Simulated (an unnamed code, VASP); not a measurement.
# SiGe: VASP beside the unnamed code, part 2 of 2

Aim: how closely do two programs agree when they are given the same cell, functional and k mesh? The cell is taken from a series of runs on this material, whose earlier steps may have relaxed, scaled, displaced or heated it; both programs get it as it stands.

VASP 6.6.1 and the unnamed code.

So far: Starting point; VASP: zone-centre phonons, PBE.

## 3. The unnamed code: zone-centre phonons, PBE

Level of this step: the unnamed code beside VASP: Kohn-Sham DFT, plane waves, PBE (unnamed code).

The unnamed code runs on its PAW soft_1 files.

The same cell, functional, mesh and smearing now go to the unnamed code, which takes its cutoff from its data sets.

Input file input.yaml:

```yaml
crystal:
  lattice:
    - [4.1383256151, 0.0, 0.0]
    - [-2.0691628076, 3.4132334399, 0.0]
    - [0.0, 0.0, 24.9]
  atoms:
    - { symbol: Si, position: [0.3312796824, 0.6625593647, 0.4125717935] }
    - { symbol: Ge, position: [0.6687203176, 0.3374406353, 0.3906410579] }
  periodic: [true, true, false]
kpoints:
  mp_grid: { grid: [12, 12, 1] }
hamiltonian:
  xc: pbe
  pseudopotentials: { kind: paw, paw: { folder: soft_1 } }
scf:
  occupations: { method: methfessel_paxton, width: 0.2 }
output:
  eigenvalues: true
phonons:
  method: dfpt
```

The run is started by

```
dft run input.yaml --threads 4 --pin off --max-ram 16384MiB --backend cpu --events-out ev --progress --plain --runs-dir out
```

Numbers of over 12 decimals in the logs are rounded to 6 here.

The program printed:

```text
zone centre: on kpoints.mp_grid the ground state, and the responses unless they are solved on pairs of k-points, stand on 43 of the mesh's 144 k-points, reduced under 2 symmetry operations, with k and −k counted as one. Each operation leaves every solved displacement unchanged or reverses it
Engine: dft, x86_64-unknown-linux-gnu
Pseudopotentials: kind: paw
Pseudopotential: Si, paw, valence charge 4, recommended cutoff 420 eV (normal), soft_1/Si.paw
Pseudopotential: Ge, paw, valence charge 14, recommended cutoff 420 eV (normal), soft_1/Ge.paw
Functional definition: PBE
  parameter kappa = 0.804
  parameter beta = 0.066725
  exchange = pbe_x(kappa = kappa, mu = beta*pi^2/3)
  correlation = pbe_c(beta = beta)
Crystal: 2 atoms, lattice volume = 351.714 Å³
Basis set: ecut = 420 eV, 6883 PW (Γ), exchange–correlation on 60×60×360 points (8 copies of the dense FFT grid, shifted against one another)
Bands: 13, of which v1, the nominal top of the filled ones, is band 9 counted from 1 (8 counted from 0)
Symmetry: 2 space group operations
k-points: 43 of 144 (time reversal used)
Non-local potential: Si, projectors of the file, l = 0: 2, l = 1: 2, l = 2: 1
Non-local potential: Ge, projectors of the file, l = 0: 2, l = 1: 2, l = 2: 3, l = 3: 1
PAW form: soft (Blöchl's): semilocal exchange-correlation on the pseudo side does not see the compensation charge
PAW one-centre angular grid: Si, 110 points (default); XC on 64 Gauss nodes
PAW one-centre angular grid: Ge, 590 points (default); XC on 64 Gauss nodes
Initial density: superposition of atomic densities (neutral atoms: chi_scale 0, normalization atom)
Initial wavefunctions: pseudopotential atomic-orbital guess
Functional: x = pbe(κ = 0.804, μ = 0.219515), c = pbe(β = 0.066725)
SCF iter   1: F=—  HF=-4929.716403 eV  |F-HF|=—  |Δ(HF+E_count)|=         —  Δρ=1.26e-2  dr2=5.85e-1  ethr=3.10e-3  ⟨swp⟩=9.0  Hψ=4758  notcnv=0
preconditioner: auto → LDOS  [insulator: Δε(μ)=0.170 eV  Ē_g=8.539 eV  σ=0.200 eV  W_gap=0.65  n_scr=12 (ndim 8)  ℏωp=5.6 eV  f_vac=0.775  D(μ)=0.20/eV (n_scr^D=2)  ε∞_Penn≈1.4  β→1.0]
SCF iter   2: F=—  HF=-4929.600523 eV  |F-HF|=—  |Δ(HF+E_count)|=   1.16e-1  S|Δr|=    0.00e0  Δρ=3.33e-3  dr2=1.10e-1  ethr=3.10e-3  ⟨swp⟩=3.1  Hψ=1361  notcnv=0
SCF iter   3: F=—  HF=-4929.582847 eV  |F-HF|=—  |Δ(HF+E_count)|=   1.77e-2  S|Δr|=    0.00e0  Δρ=2.02e-3  dr2=7.49e-2  ethr=6.12e-4  ⟨swp⟩=2.9  Hψ=1288  notcnv=0
SCF iter   4: F=—  HF=-4929.570643 eV  |F-HF|=—  |Δ(HF+E_count)|=   1.22e-2  S|Δr|=    0.00e0  Δρ=4.04e-4  dr2=1.12e-3  ethr=4.16e-4  ⟨swp⟩=1.8  Hψ=776  notcnv=0
SCF iter   5: F=—  HF=-4929.570335 eV  |F-HF|=—  |Δ(HF+E_count)|=   3.08e-4  S|Δr|=    0.00e0  Δρ=7.90e-5  dr2=4.13e-5  ethr=6.24e-6  ⟨swp⟩=3.3  Hψ=947  notcnv=0
SCF iter   6: F=—  HF=-4929.570335 eV  |F-HF|=—  |Δ(HF+E_count)|=   6.95e-7  S|Δr|=    0.00e0  Δρ=2.75e-5  dr2=3.04e-6  ethr=2.30e-7  ⟨swp⟩=2.7  Hψ=1040  notcnv=0
SCF iter   7: F=—  HF=-4929.570336 eV  |F-HF|=—  |Δ(HF+E_count)|=   7.32e-7  S|Δr|=    0.00e0  Δρ=9.01e-6  dr2=3.23e-7  ethr=1.69e-8  ⟨swp⟩=3.0  Hψ=1135  notcnv=0
SCF iter   8: F=—  HF=-4929.570339 eV  |F-HF|=—  |Δ(HF+E_count)|=   3.33e-6  S|Δr|=    0.00e0  Δρ=1.46e-6  dr2=6.79e-9  ethr=1.79e-9  ⟨swp⟩=3.1  Hψ=1142  notcnv=0
SCF iter   9: F=—  HF=-4929.570339 eV  |F-HF|=—  |Δ(HF+E_count)|=   1.62e-8  S|Δr|=    0.00e0  Δρ=3.64e-7  dr2=4.60e-10  ethr=3.77e-11  ⟨swp⟩=3.3  Hψ=1243  notcnv=0
SCF iter  10: F=—  HF=-4929.570339 eV  |F-HF|=—  |Δ(HF+E_count)|=   4.84e-9  S|Δr|=    0.00e0  Δρ=1.35e-7  dr2=4.69e-11  ethr=2.56e-12  ⟨swp⟩=3.1  Hψ=1053  notcnv=0
SCF iter  11: F=-4929.570340 eV  HF=-4929.570340 eV  |F-HF|=1.38e-10  |Δ(HF+E_count)|=   1.15e-9  S|Δr|=    0.00e0  Δρ=2.29e-8  dr2=1.96e-12  ethr=1.00e-12  ⟨swp⟩=13.3  Hψ=4178  notcnv=0
SCF 1 converged in 11 iterations: F = -4929.570340 eV  dr2 = 1.96e-12
  greatest PAW one-centre occupation: 0.998 electrons in one spin orbital (limit 2), on the Ge atom at site 1 (counted from 0), in its partial waves of l = 2
DFPT response loops at Γ: preconditioner auto → none (partly filled bands, converged f_vac=0.790); β = 0.50; Broyden in place of MSR1
SCF converged after 11 iterations
Stability not checked: this state was not tested for a lower state beside it, because cold or Methfessel-Paxton smearing, or corrected tetrahedra, fill the levels in a way that the test cannot read (fill_not_monotonic; see scf.lower_state_search)
Free energy (F): -4929.570340 eV
Harris-Foulkes:  -4929.570340 eV  (|F-HF|=1.38e-10)
Internal energy: -4929.569579 eV  (E = F + TS)
E sigma→0 (E₀):  -4929.570149 eV
Entropy (-TS):   -0.000760 eV (-0.380 meV/atom)
Fermi energy:    -4.552363 eV
Step filling:    the computed levels leave a gap of 0.1347 eV = 0.7 smearing widths at the electron count; against every level under it full and every level over it empty, smearing changes F+E_penalty+E_count by -0.185 meV and its σ→0 estimate by +4.77e-3 meV
--- Per-component energies (eV) ---
  E_band       = -366.111199
  E_kinetic    = 128.983487
  E_local      = -13999.180456  (includes V_loc(G=0)·N_el)
  E_nonlocal   = 239.144761
  E_hartree    = 6832.451408
  E_xc         = -125.635358
  E_vxc        = -109.354683  (∫ρ·V_xc dr)
  E_paw        = -2523.306059  (= ΣΔE_a)
  E_vpaw       = -290.607134  (= ΣTr[D̂ρ^β])
  E_aug_tail   = 0.000057  (compensation charges beyond the density's cutoff)
  E_ewald      = 4517.972581
  E_smearing   = -0.000760  (= −TS)
  E_closure    = -0.000000  (closes the sum)
  Σ components = -4929.570340   (vs F -4929.570340, Δ=0.00e0)
--- Band table (eV; the first three rows and the last of 43) ---
  k-point 0: bands = [... 5 lower, -15.5949, -7.6828, -5.7324, -5.4126, -4.1531, -2.0220 (-2.0220°), -1.4298, -1.1030]
  k-point 1: bands = [... 5 lower, -15.5174, -7.6986, -6.1694, -5.8878, -3.5018, -1.9823, -1.1284, -1.1241]
  k-point 2: bands = [... 5 lower, -15.2869, -8.1104, -6.8230, -6.2439, -3.1334, -1.9179, -0.6632, -0.3474]
  k-point 42: bands = [... 5 lower, -13.8575, -11.2498, -8.0513, -5.6351, -3.4921, -0.0989, 0.2600, 0.5210]
  ° read free of the cell's end (the report's vacuum.weakly_bound_levels)
--- Phonons (Γ-DFPT): 6 representative perturbations + reference, on 43 of 144 k-points (Σ response iterations 19) ---
  k mesh reduced under 2 symmetry operations, with k and −k counted as one. Each operation leaves every solved displacement unchanged or reverses it
  ASR residual: 1.633e-5 → 0.000e0 eV/Å²; symmetrization residual: 2.391e-6 eV/Å²
  ASR residual per site (eV/Å²): 1.63e-5 7.74e-6
  Γ frequencies (cm⁻¹): 0.00 0.00 0.00 186.35 376.45 393.97
  non-analytic LO–TO correction: not included (Born effective charges unavailable; polar crystals: no LO–TO splitting at Γ)
```

Run time: 18 s. Hardware: 4 threads of Intel Xeon 6975P-C (Granite Rapids), shared host; peak memory 1.2 GiB.

Reading the cycles: dr2 is the Hartree energy of the density residual (eV), the measure of convergence; HF is the Harris–Foulkes estimate of the energy, which meets the free energy F at convergence.

## 4. Differences

Known differences besides the potentials themselves: the unnamed code cuts the interaction across the vacuum, VASP repeats the sheet with a dipole correction (LDIPOL); the cutoff is 420 eV in the unnamed code and 500 eV in VASP. Total energies have different zeros and are not compared.

Compared:

| quantity | unnamed code | VASP | difference |
| --- | --- | --- | --- |
| frequency 1 of the sorted lists (cm⁻¹) | 0.0 | -68.5 | +68.5 |

That frequency is where the two lists differ most. Here are all the zone-centre modes by rising frequency (cm⁻¹; imaginary ones negative). Three are rigid translations and should lie at zero:

| program | modes |
| --- | --- |
| unnamed code | 0.0, 0.0, 0.0, 186.3, 376.4, 394.0 |
| VASP | -68.5, -0.9, -0.1, 207.7, 375.3, 393.0 |

Not compared: the zone-centre modes one by one (VASP has an acoustic mode far from zero). Where the cell holds vacuum, a pressure given here is an average over it and none of the material.

## 5. Results

| Item | Value |
| --- | --- |
| difference in frequency 1 of the sorted lists (zone-centre phonons, PBE) | 68 cm⁻¹ |

What this shows: The difference in frequency 1 of the sorted lists is 68 cm⁻¹ (zone-centre phonons, PBE). What causes the difference of the zone-centre phonons, PBE pair stays open here. Such differences can come from data sets, numerical settings and the points named under the comparisons, not from the functional's error against experiment.

## Going back: the dipole correction in a response run

The run discussed here is from an earlier part, so its input isn't shown above.

The input of VASP's phonon run of SiGe at PBE combines linear response (IBRION = 8) with the dipole correction (LDIPOL). VASP doesn't warn of that, but in this version the combination can spoil the modes that move atoms along the normal. The modes show it: a free slab can be moved in any direction at no cost, so three of them must be zero, yet only two lie within 10 cm⁻¹ of zero.

The rerun leaves the dipole correction out. Changes to INCAR:

```diff
-LDIPOL = .TRUE.
-IDIPOL = 3
-DIPOL = 0.5 0.5 0.402
-LVHAR = .TRUE.
-KPAR = 2
+KPAR = 8
```

KPAR shares the k points among the ranks. Before and after:

| run | LDIPOL |
| --- | --- |
| first run | on |
| rerun | off |
| finite displacements | on |

The modes in cm⁻¹, with imaginary ones negative and each column sorted, so that a row need not be the same vibration throughout:

| no. | first run | rerun | finite displacements | unnamed code, unchanged |
| --- | --- | --- | --- | --- |
| 1 | -68.5 | -1.0 | -0.5 | 0.0 |
| 2 | -0.9 | -0.6 | -0.5 | 0.0 |
| 3 | -0.1 | -0.1 | -0.2 | 0.0 |
| 4 | 207.7 | 186.7 | 186.7 | 186.3 |
| 5 | 375.3 | 375.3 | 375.4 | 376.4 |
| 6 | 393.0 | 393.0 | 393.1 | 394.0 |

Finite displacements (IBRION = 6) are an independent check, and do work with the dipole correction. Row by row, the rerun and that check differ by at most 0.5 cm⁻¹. The first run was on 2 MPI ranks of Intel Xeon Platinum 8259CL at 2.50GHz (Skylake/Cascade Lake), shared host. The new runs used another build of VASP 6.6.1, on 8 MPI ranks of AMD EPYC (Zen 3) in a virtual machine, shared host.

Row by row, the first run and the rerun differ most at no. 1 (-68.5 against -1.0 cm⁻¹) and no. 4 (207.7 against 186.7 cm⁻¹). Row by row, the rerun and the unnamed code differ by at most 1.2 cm⁻¹. The new values replace the first ones. The other numbers above are still those of the first settings.

[Lines on the potential files, build, host, timing and source positions are cut from VASP's logs without a mark.]

[Logs are printed without paths, hosts, clocks, repeated set-up lines and the standing remarks that a program may print on its own settings, such as how far it seeks lower states.]

[Hosts, paths, dates, database ids (printed as entryN), source tags and the programs' standing remarks are cut or masked in the printed files.]

[VASP runs that did not converge can be left out without a line of their own.]
